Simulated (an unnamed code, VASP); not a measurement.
# SnSeS: VASP beside the unnamed code

One calculation is typed for both programs; each brings its own data sets. How far apart do they land? The cell is taken from a series of runs on this material, whose earlier steps may have relaxed, scaled, displaced or heated it; both programs get it as it stands.

Calculated with the unnamed code; plane waves, with VASP 6.6.1 beside it; PBEsol.

**1. The starting structure**

The cell holds 3 atoms: 1 Sn, 1 S and 1 Se. Cell: a = 3.725 Å, b = 3.725 Å, c = 30.000 Å, α = 90.0°, β = 90.0°, γ = 120.0°. Vacuum lies along c.

As a file:

```xyz
3
Lattice="3.7245 0.0000 0.0000 -1.8623 3.2255 0.0000 0.0000 0.0000 30.0000" Properties=species:S:1:pos:R:3
Sn    0.0000    0.0000   10.0178
S     0.0000    2.1504   11.4711
Se    1.8623    1.0752    8.4111
```

**2. VASP: zone-centre phonons, PBEsol, pair 1**

Second derivatives magnify differences that forces hide, and they need a tight electronic threshold.

Lines of VASP's logs that name or quote its potential files are left out.

The input, INCAR:

```
SYSTEM = SnSeS
PREC = Accurate
ENCUT = 500
EDIFF = 1E-08
NELM = 120
ISMEAR = 0
SIGMA = 0.01
LREAL = .FALSE.
ALGO = Normal
GGA = PS
NBANDS = 19
LORBIT = 11
LWAVE = .FALSE.
LCHARG = .FALSE.
ISIF = 2
LDIPOL = .TRUE.
IDIPOL = 3
DIPOL = 0.5 0.5 0.332
LVHAR = .TRUE.
IBRION = 8
LASPH = .TRUE.
GGA_COMPAT = .FALSE.
EFERMI = MIDGAP
NELMDL = -8
KPAR = 2
```

The input, POSCAR:

```
SnSeS
1.0
    3.7245322168      0.0000000000      0.0000000000
   -1.8622661084      3.2255395170      0.0000000000
    0.0000000000      0.0000000000     30.0000000000
Sn S Se
1 1 1
Direct
    0.0000000000      0.0000000000      0.3339251524
    0.3333333333      0.6666666667      0.3823711895
    0.6666666667      0.3333333333      0.2803703250
```

The input, KPOINTS:

```
Automatic mesh
0
Gamma
9 9 1
0 0 0
```

PAW data sets: Sn_d, S and Se (PBE family, release 64).

Command:

```
mpirun -np 2 vasp_std
```

Numbers of over 12 decimals in the logs are rounded to 6 here.

Output:

```text
[banner, memory and clock lines left out]
running    2 mpi-ranks, on    1 nodes
 distrk:  each k-point on    1 cores,    2 groups
 distr:  one band on    1 cores,    1 groups

 POSCAR found type information on POSCAR SnS Se
 POSCAR found :  3 types and       3 ions
|                                                                             |
|               ----> ADVICE to this user running VASP <----                  |
|                                                                             |
|     You enforced a specific xc type in the INCAR file but a different       |
|     [... a line on the potential file left out ...]
|     I HOPE YOU KNOW WHAT YOU ARE DOING!                                     |
|                                                                             |

 LDA part: xc-table for (Slater+PW92), standard interpolation
 POSCAR, INCAR and KPOINTS ok, starting setup
 FFT: planning ... GRIDC
 FFT: planning ... GRID_SOFT
 FFT: planning ... GRID
 WAVECAR not read
 entering main loop
       N       E                     dE             d eps       ncg     rms          rms(c)
DAV:   1     0.178048762753E+03    0.17805E+03   -0.10245E+04   552   0.990E+02
DAV:   2     0.771966189658E+01   -0.17033E+03   -0.16608E+03   612   0.220E+02
DAV:   3    -0.132283200073E+02   -0.20948E+02   -0.20882E+02   553   0.894E+01
DAV:   4    -0.139175752656E+02   -0.68926E+00   -0.68810E+00   661   0.194E+01
DAV:   5    -0.139310004246E+02   -0.13425E-01   -0.13420E-01   679   0.267E+00
DAV:   6    -0.139312973888E+02   -0.29696E-03   -0.29696E-03   620   0.320E-01
DAV:   7    -0.139313029126E+02   -0.55238E-05   -0.55238E-05   706   0.458E-02
DAV:   8    -0.139313030292E+02   -0.11667E-06   -0.11663E-06   647   0.600E-03    0.670E+00
DAV:   9    -0.135803393578E+02    0.35096E+00   -0.76975E-01   708   0.963E+00    0.460E+00
DAV:  10    -0.135516232843E+02    0.28716E-01   -0.34891E-01   588   0.435E+00    0.688E-01
DAV:  11    -0.135428404521E+02    0.87828E-02   -0.56179E-02   580   0.234E+00    0.373E-01
DAV:  12    -0.135428829135E+02   -0.42461E-04   -0.62078E-03   526   0.470E-01    0.151E-01
DAV:  13    -0.135428385627E+02    0.44351E-04   -0.63457E-04   650   0.230E-01    0.751E-02
DAV:  14    -0.135428348979E+02    0.36647E-05   -0.73668E-05   626   0.553E-02    0.362E-02
[...]
DAV:  24    -0.135430034612E+02   -0.16091E-05   -0.23777E-08   481   0.581E-04    0.597E-04
DAV:  25    -0.135430041273E+02   -0.66605E-06   -0.52135E-09   524   0.428E-04    0.242E-04
DAV:  26    -0.135430049219E+02   -0.79458E-06   -0.10698E-08   434   0.277E-04    0.163E-04
DAV:  27    -0.135430051870E+02   -0.26519E-06   -0.17766E-09   521   0.151E-04    0.152E-04
DAV:  28    -0.135430052917E+02   -0.10469E-06   -0.13769E-10   518   0.912E-05    0.554E-05
DAV:  29    -0.135430053190E+02   -0.27251E-07    0.43742E-10   473   0.431E-05    0.365E-05
DAV:  30    -0.135430053304E+02   -0.11373E-07    0.49567E-10   455   0.277E-05    0.117E-05
DAV:  31    -0.135430053326E+02   -0.22283E-08    0.49886E-10   417   0.157E-05
   1 F= -.13543005E+02 E0= -.13543005E+02  d E =0.000000E+00
 Linear response reoptimize wavefunctions to high precision
DAV:   1    -0.135430053356E+02   -0.30313E-08    0.50662E-10   451   0.159E-05
DAV:   2    -0.135430053357E+02   -0.54570E-10    0.50347E-10   408   0.629E-06
 Linear response DOF=           6
 Linear response progress:
  Degree of freedom:   1/  6
       N       E                     dE             d eps       ncg     rms          rms(c)
RMM:   1    -0.207806130772E+00   -0.20781E+00    0.90174E-01  1848   0.139E+01
RMM:   2    -0.213181473251E+00   -0.53753E-02   -0.14837E-02  2824   0.943E-01    0.847E-02
RMM:   3    -0.213105497580E+00    0.75976E-04   -0.12773E-03  3037   0.247E-01    0.470E-02
RMM:   4    -0.212863391684E+00    0.24211E-03   -0.12576E-04  3123   0.826E-02    0.196E-02
RMM:   5    -0.212778051446E+00    0.85340E-04   -0.20753E-05  3163   0.321E-02    0.548E-03
RMM:   6    -0.212783740798E+00   -0.56894E-05   -0.24404E-06  3408   0.121E-02    0.225E-03
[...]
RMM:   4    -0.231249929982E+00    0.32024E-02   -0.25105E-03   938   0.260E-01    0.108E-01
RMM:   5    -0.230165526120E+00    0.10844E-02   -0.15488E-03   948   0.174E-01    0.677E-02
RMM:   6    -0.230106486434E+00    0.59040E-04   -0.15887E-04   963   0.589E-02    0.303E-02
RMM:   7    -0.230001512323E+00    0.10497E-03   -0.12812E-04   922   0.499E-02    0.588E-03
RMM:   8    -0.230042575543E+00   -0.41063E-04   -0.12635E-05   986   0.168E-02    0.513E-03
RMM:   9    -0.230085625218E+00   -0.43050E-04   -0.60064E-06   913   0.885E-03    0.224E-03
RMM:  10    -0.230111688415E+00   -0.26063E-04   -0.72201E-06   900   0.651E-03    0.804E-04
RMM:  11    -0.230118293995E+00   -0.66056E-05   -0.20914E-06   926   0.347E-03    0.536E-04
RMM:  12    -0.230123103162E+00   -0.48092E-05   -0.29913E-06   874   0.265E-03    0.278E-04
RMM:  13    -0.230122362846E+00    0.74032E-06   -0.20236E-06   939   0.125E-03    0.139E-04
RMM:  14    -0.230120247231E+00    0.21156E-05   -0.45090E-07   893   0.919E-04    0.809E-05
RMM:  15    -0.230119037886E+00    0.12093E-05   -0.27734E-07   937   0.460E-04    0.735E-05
RMM:  16    -0.230117251378E+00    0.17865E-05   -0.23235E-07   937   0.323E-04    0.451E-05
[...]
RMM:  11    -0.101466267804E+00   -0.71402E-07    0.64801E-07  3468   0.386E-05    0.996E-06
RMM:  12    -0.101466249623E+00    0.18181E-07    0.47457E-08  3460   0.160E-05    0.200E-06
RMM:  13    -0.101466248203E+00    0.14196E-08   -0.39839E-08  3163   0.852E-06    0.780E-07
 first order change of Fermi-energy  -0.11355E+00
 force on displaced ion       2 direction 1 :  -3.233  -0.001   0.000
 Linear response progress:
  Degree of freedom:   4/  6
       N       E                     dE             d eps       ncg     rms          rms(c)
RMM:   1    -0.160482032044E+00   -0.16048E+00   -0.10178E-01  1039   0.221E+00
RMM:   2    -0.132770274005E+00    0.27712E-01   -0.11197E-02   913   0.594E-01    0.219E-01
RMM:   3    -0.131142414077E+00    0.16279E-02   -0.29910E-03   842   0.233E-01    0.107E-01
RMM:   4    -0.130956125919E+00    0.18629E-03   -0.32336E-04   878   0.987E-02    0.396E-02
RMM:   5    -0.131061133208E+00   -0.10501E-03   -0.66570E-05   929   0.403E-02    0.143E-02
RMM:   6    -0.131187310093E+00   -0.12618E-03   -0.13742E-05   902   0.183E-02    0.608E-03
RMM:   7    -0.131285974302E+00   -0.98664E-04   -0.40557E-06   893   0.890E-03    0.232E-03
RMM:   8    -0.131339693028E+00   -0.53719E-04   -0.16343E-06   898   0.467E-03    0.119E-03
RMM:   9    -0.131380357972E+00   -0.40665E-04   -0.21134E-06   867   0.340E-03    0.596E-04
RMM:  10    -0.131400403004E+00   -0.20045E-04   -0.10854E-06   868   0.235E-03    0.361E-04
RMM:  11    -0.131404200401E+00   -0.37974E-05    0.18936E-06   969   0.102E-03    0.213E-04
RMM:  12    -0.131408403133E+00   -0.42027E-05    0.43753E-08   906   0.118E-03    0.103E-04
RMM:  13    -0.131407448271E+00    0.95486E-06   -0.21308E-06   948   0.453E-04    0.646E-05
RMM:  14    -0.131406596205E+00    0.85207E-06   -0.88305E-08   863   0.484E-04    0.449E-05
[...]
RMM:  18    -0.131404280466E+00    0.12646E-06   -0.42701E-09   901   0.346E-05    0.393E-06
RMM:  19    -0.131404292969E+00   -0.12502E-07   -0.91477E-09   962   0.155E-05    0.231E-06
RMM:  20    -0.131404331244E+00   -0.38276E-07   -0.64595E-09   902   0.126E-05    0.980E-07
RMM:  21    -0.131404383392E+00   -0.52148E-07   -0.91892E-09   883   0.885E-06    0.636E-07
RMM:  22    -0.131404443114E+00   -0.59722E-07   -0.14033E-08   865   0.685E-06    0.896E-07
RMM:  23    -0.131404496237E+00   -0.53122E-07   -0.13622E-08   885   0.615E-06    0.262E-07
RMM:  24    -0.131404513269E+00   -0.17033E-07   -0.12866E-10   730   0.514E-06    0.140E-07
RMM:  25    -0.131404515352E+00   -0.20823E-08   -0.42225E-09   697   0.498E-06    0.468E-08
 first order change of Fermi-energy  -0.85428E+00
 force on displaced ion       2 direction 3 :  -0.000  -0.000 -10.930
 Linear response progress:
  Degree of freedom:   5/  6
       N       E                     dE             d eps       ncg     rms          rms(c)
RMM:   1    -0.777659288413E-01   -0.77766E-01    0.55748E-02  3602   0.141E+00
RMM:   2    -0.778379283435E-01   -0.72000E-04   -0.22273E-03  2659   0.282E-01    0.877E-02
RMM:   3    -0.780615413785E-01   -0.22361E-03   -0.28322E-04  2964   0.887E-02    0.454E-02
RMM:   4    -0.783313823338E-01   -0.26984E-03   -0.63969E-05  3078   0.488E-02    0.765E-03
RMM:   5    -0.783540639984E-01   -0.22682E-04   -0.47360E-06  3248   0.132E-02    0.361E-03
RMM:   6    -0.783443747112E-01    0.96893E-05   -0.51209E-07  3170   0.440E-03    0.103E-03
RMM:   7    -0.783483955400E-01   -0.40208E-05   -0.75323E-08  3184   0.154E-03    0.357E-04
RMM:   8    -0.783489656320E-01   -0.57009E-06   -0.14905E-07  3327   0.501E-04    0.671E-05
RMM:   9    -0.783489451606E-01    0.20471E-07    0.16461E-07  3344   0.182E-04    0.169E-05
RMM:  10    -0.783488705794E-01    0.74581E-07    0.56984E-08  3458   0.620E-05    0.666E-06
RMM:  11    -0.783488812034E-01   -0.10624E-07   -0.47189E-08  3362   0.227E-05    0.456E-06
RMM:  12    -0.783489006439E-01   -0.19441E-07   -0.17995E-08  3328   0.114E-05    0.135E-06
RMM:  13    -0.783489010140E-01   -0.37012E-09    0.91699E-09  3030   0.516E-06    0.721E-07
 first order change of Fermi-energy  -0.48174E+00
 force on displaced ion       3 direction 1 :  -3.458  -0.000   0.000
 Linear response progress:
  Degree of freedom:   6/  6
       N       E                     dE             d eps       ncg     rms          rms(c)
RMM:   1    -0.132726689811E+00   -0.13273E+00   -0.17822E-02  1042   0.187E+00
RMM:   2    -0.110553068844E+00    0.22174E-01   -0.10698E-02   924   0.553E-01    0.153E-01
RMM:   3    -0.108887423094E+00    0.16656E-02   -0.25016E-03   824   0.214E-01    0.839E-02
RMM:   4    -0.108701874655E+00    0.18555E-03   -0.27185E-04   889   0.902E-02    0.393E-02
RMM:   5    -0.108754541117E+00   -0.52666E-04   -0.69884E-05   944   0.394E-02    0.250E-02
RMM:   6    -0.108915390511E+00   -0.16085E-03   -0.26960E-05   926   0.240E-02    0.510E-03
RMM:   7    -0.108976384800E+00   -0.60994E-04   -0.37439E-06   937   0.811E-03    0.313E-03
RMM:   8    -0.109067870635E+00   -0.91486E-04   -0.23762E-06   897   0.588E-03    0.171E-03
RMM:   9    -0.109075090015E+00   -0.72194E-05   -0.61928E-07   898   0.250E-03    0.733E-04
RMM:  10    -0.109112318711E+00   -0.37229E-04   -0.20025E-06   849   0.328E-03    0.397E-04
RMM:  11    -0.109115704409E+00   -0.33857E-05    0.45682E-07   900   0.111E-03    0.235E-04
RMM:  12    -0.109120655685E+00   -0.49513E-05   -0.27062E-08   862   0.136E-03    0.114E-04
RMM:  13    -0.109119925780E+00    0.72991E-06    0.81109E-07   896   0.646E-04    0.895E-05
RMM:  14    -0.109119187455E+00    0.73832E-06   -0.12358E-06   960   0.423E-04    0.552E-05
[...]
RMM:  18    -0.109116343995E+00    0.11685E-06   -0.65890E-08   968   0.366E-05    0.423E-06
RMM:  19    -0.109116321770E+00    0.22225E-07    0.42394E-08   920   0.206E-05    0.225E-06
RMM:  20    -0.109116356522E+00   -0.34752E-07    0.78284E-09   945   0.125E-05    0.126E-06
RMM:  21    -0.109116422262E+00   -0.65739E-07   -0.54987E-09   939   0.883E-06    0.781E-07
RMM:  22    -0.109116501818E+00   -0.79556E-07   -0.13769E-08   867   0.872E-06    0.504E-07
RMM:  23    -0.109116547244E+00   -0.45426E-07   -0.50670E-09   904   0.604E-06    0.396E-07
RMM:  24    -0.109116579964E+00   -0.32720E-07   -0.11184E-09   860   0.539E-06    0.261E-07
RMM:  25    -0.109116586647E+00   -0.66825E-08    0.20270E-09   674   0.450E-06    0.106E-07
 first order change of Fermi-energy  -0.17081E+01
 force on displaced ion       3 direction 3 :  -0.000   0.000 -11.073
 Linear response finished
```

OUTCAR, selected parts (step 2):

```text
ion  position               nearest neighbor table
   1  0.000  0.000  0.334-   2 2.60   2 2.60   2 2.60   3 2.68   3 2.68   3 2.68
   2  0.333  0.667  0.382-   1 2.60   1 2.60   1 2.60
   3  0.667  0.333  0.280-   1 2.68   1 2.68   1 2.68

  LATTYP: Found a hexagonal cell.
 ALAT       =     3.7245322168
 C/A-ratio  =     8.0547027798

 Subroutine GETGRP returns: Found  6 space group operations
 (whereof  6 operations were pure point group operations)

The static configuration has the point symmetry C_3v.

 Found     12 irreducible k-points:

   k-points           NKPTS =     12   k-points in BZ     NKDIM =     12   number of bands    NBANDS=     19

   dimension x,y,z NGX =    28 NGY =   28 NGZ =  224
   dimension x,y,z NGXF=    56 NGYF=   56 NGZF=  448

   ENCUT  =  500.0 eV  36.75 Ry    6.06 a.u.   6.79  6.79 54.70*2*pi/ulx,y,z

   NELECT =      26.0000    total number of electrons

 k-points in reciprocal lattice and weights: Automatic mesh
   0.00000000  0.00000000  0.00000000       0.012
   0.11111111  0.00000000  0.00000000       0.074
   0.22222222  0.00000000  0.00000000       0.074
   0.33333333  0.00000000  0.00000000       0.074
   0.44444444  0.00000000  0.00000000       0.074
   0.11111111  0.11111111  0.00000000       0.074
   0.22222222  0.11111111  0.00000000       0.148
   0.33333333  0.11111111  0.00000000       0.148
   0.44444444  0.11111111  0.00000000       0.074
   0.22222222  0.22222222  0.00000000       0.074
   0.33333333  0.22222222  0.00000000       0.148
   0.33333333  0.33333333  0.00000000       0.025

 dipolmoment           0.000000      0.000000      0.019282 electrons x Angstroem

 average (electrostatic) potential at core
       1-110.4901       2 -94.8096       3 -61.1873

  Total        0.0136606      0.0136606      0.0225438      0.0000000      0.0000000      0.0000000
  in kB        0.0607275      0.0607275      0.1002173      0.0000000      0.0000000      0.0000000
  external PRESSURE =       0.0738908 kB  Pullay stress =       0.0000000 kB

  energy-cutoff  :      500.00
  volume of cell :      360.41
      direct lattice vectors                 reciprocal lattice vectors
     3.724532217  0.000000000  0.000000000     0.268490093  0.155012827  0.000000000
    -1.862266108  3.225539517  0.000000000     0.000000000  0.310025655  0.000000000
     0.000000000  0.000000000 30.000000000     0.000000000  0.000000000  0.033333333

 POSITION                                       TOTAL-FORCE (eV/Angst)
 -----------------------------------------------------------------------------------
      0.00000      0.00000     10.01775         0.000000      0.000000      0.014236
     -0.00000      2.15036     11.47114        -0.000000      0.000000      0.006182
      1.86227      1.07518      8.41111         0.000000     -0.000000     -0.020418
 -----------------------------------------------------------------------------------
    total drift:                               -0.000000     -0.000000      0.000191

 Eigenvectors and eigenvalues of the dynamical matrix
 ----------------------------------------------------

   1 f  =   10.047979 THz    63.133315 2PiTHz  335.164506 cm-1    41.555084 meV
             X         Y         Z           dx          dy          dz
      0.000000  0.000000 10.017755     0.000000   -0.000000   -0.441380
     -0.000000  2.150360 11.471136     0.000000   -0.000000    0.877446
      1.862266  1.075180  8.411110    -0.000000    0.000000    0.187808

   2 f  =    6.531591 THz    41.039197 2PiTHz  217.870429 cm-1    27.012478 meV
             X         Y         Z           dx          dy          dz
      0.000000  0.000000 10.017755     0.000000   -0.000000    0.366665
     -0.000000  2.150360 11.471136    -0.000000    0.000000    0.367391
      1.862266  1.075180  8.411110    -0.000000    0.000000   -0.854740

   3 f  =    5.571055 THz    35.003972 2PiTHz  185.830398 cm-1    23.040023 meV
             X         Y         Z           dx          dy          dz
      0.000000  0.000000 10.017755     0.000003   -0.518288   -0.000000
     -0.000000  2.150360 11.471136    -0.000005    0.849756   -0.000000
      1.862266  1.075180  8.411110    -0.000001    0.096401   -0.000000

   4 f  =    5.571055 THz    35.003972 2PiTHz  185.830398 cm-1    23.040023 meV
             X         Y         Z           dx          dy          dz
      0.000000  0.000000 10.017755     0.518288    0.000003    0.000000
     -0.000000  2.150360 11.471136    -0.849756   -0.000005   -0.000000
      1.862266  1.075180  8.411110    -0.096401   -0.000001    0.000000

   5 f  =    4.007148 THz    25.177653 2PiTHz  133.664067 cm-1    16.572225 meV
             X         Y         Z           dx          dy          dz
      0.000000  0.000000 10.017755    -0.000001    0.460999    0.000000
     -0.000000  2.150360 11.471136    -0.000001    0.372546    0.000000
      1.862266  1.075180  8.411110     0.000001   -0.805413    0.000000

   6 f  =    4.007148 THz    25.177653 2PiTHz  133.664067 cm-1    16.572225 meV
             X         Y         Z           dx          dy          dz
      0.000000  0.000000 10.017755    -0.460999   -0.000001   -0.000000
     -0.000000  2.150360 11.471136    -0.372546   -0.000001   -0.000000
      1.862266  1.075180  8.411110     0.805413    0.000001   -0.000000

   7 f/i=    0.010226 THz     0.064253 2PiTHz    0.341106 cm-1     0.042292 meV
             X         Y         Z           dx          dy          dz
      0.000000  0.000000 10.017755    -0.575557   -0.433118    0.000000
     -0.000000  2.150360 11.471136    -0.298035   -0.224277    0.000000
      1.862266  1.075180  8.411110    -0.467292   -0.351647    0.000000

   8 f/i=    0.010226 THz     0.064253 2PiTHz    0.341106 cm-1     0.042292 meV
             X         Y         Z           dx          dy          dz
      0.000000  0.000000 10.017755    -0.433118    0.575557   -0.000000
     -0.000000  2.150360 11.471136    -0.224277    0.298035   -0.000000
      1.862266  1.075180  8.411110    -0.351647    0.467292   -0.000000

   9 f/i=    1.395061 THz     8.765427 2PiTHz   46.534226 cm-1     5.769506 meV
             X         Y         Z           dx          dy          dz
      0.000000  0.000000 10.017755     0.000000    0.000000    0.818987
     -0.000000  2.150360 11.471136     0.000000    0.000000    0.308403
      1.862266  1.075180  8.411110     0.000000    0.000000    0.483888

 ELASTIC MODULI CONTR FROM IONIC RELAXATION (kBar)
 Direction    XX          YY          ZZ          XY          YZ          ZX
 --------------------------------------------------------------------------------
 XX         -46.9219    -43.9109   -100.3773      0.0000      7.6636     -0.0000
 YY         -43.9109    -46.9219   -100.3773      0.0000     -7.6636     -0.0000
 ZZ        -100.3773   -100.3773   -226.2724      0.0000      0.0000     -0.0000
 XY           0.0000      0.0000      0.0000     -1.5055     -0.0000      9.4097
 YZ           7.6636     -7.6636      0.0000     -0.0000    -59.5763      0.0000
 ZX          -0.0000     -0.0000     -0.0000      9.4097      0.0000    -91.9321
 --------------------------------------------------------------------------------

 vacuum level on the upper side and lower side of the slab         2.271         1.981
```

The gap is read on the k-mesh alone, so it is an upper bound where the band edges lie off the mesh. Energies printed during the response cycles are not total energies of the cell. The PAW data sets were made with PBE, which is usual practice but a small mismatch for other functionals.

**Correction: the dipole correction in a response run**

The input of VASP's phonon run in step 2 combines linear response (IBRION = 8) with the dipole correction (LDIPOL). VASP doesn't warn of that, but in this version the combination can spoil the modes that move atoms along the normal. The modes show it: a free slab can be moved in any direction at no cost, so three of them must be zero, yet only two lie within 10 cm⁻¹ of zero.

The rerun leaves the dipole correction out. Changes to INCAR:

```diff
-LDIPOL = .TRUE.
-IDIPOL = 3
-DIPOL = 0.5 0.5 0.332
-LVHAR = .TRUE.
-KPAR = 2
+KPAR = 4
```

KPAR shares the k points among the ranks. The runs of the test:

| run | LDIPOL |
| --- | --- |
| first run | on |
| rerun | off |
| finite displacements | on |

The modes in cm⁻¹, with imaginary ones negative and each column sorted, so that a row need not be the same vibration throughout:

| no. | first run | rerun | finite displacements |
| --- | --- | --- | --- |
| 1 | -46.5 | -0.3 | -0.2 |
| 2 | -0.3 | -0.3 | -0.2 |
| 3 | -0.3 | -0.2 | -0.1 |
| 4 | 133.7 | 133.7 | 133.8 |
| 5 | 133.7 | 133.7 | 133.8 |
| 6 | 185.8 | 185.8 | 186.1 |
| 7 | 185.8 | 185.8 | 186.1 |
| 8 | 217.9 | 222.4 | 222.4 |
| 9 | 335.2 | 325.5 | 326.0 |

Finite displacements (IBRION = 6) are an independent check, and do work with the dipole correction. Row by row, the rerun and that check differ by at most 0.6 cm⁻¹. Differences are taken before rounding. The first run was on 2 MPI ranks of AMD EPYC 9R45 (Zen 5), shared host. The new runs used another build of VASP 6.6.1, on 4 MPI ranks of AMD EPYC (Zen 3) in a virtual machine, shared host.

Row by row, the first run and the rerun differ most at no. 1 (-46.5 against -0.3 cm⁻¹) and no. 9 (335.2 against 325.5 cm⁻¹). The new values replace the first ones. The other numbers above are still those of the first settings.

[end of part 1 of 3]

[Lines on the potential files, build, host, timing and source positions are cut from VASP's logs without a mark.]

[Logs are printed without paths, hosts, clocks, repeated set-up lines and the standing remarks that a program may print on its own settings, such as how far it seeks lower states.]

[Hosts, paths, dates, database ids (printed as entryN), source tags and the programs' standing remarks are cut or masked in the printed files.]

[VASP runs that did not converge can be left out without a line of their own.]
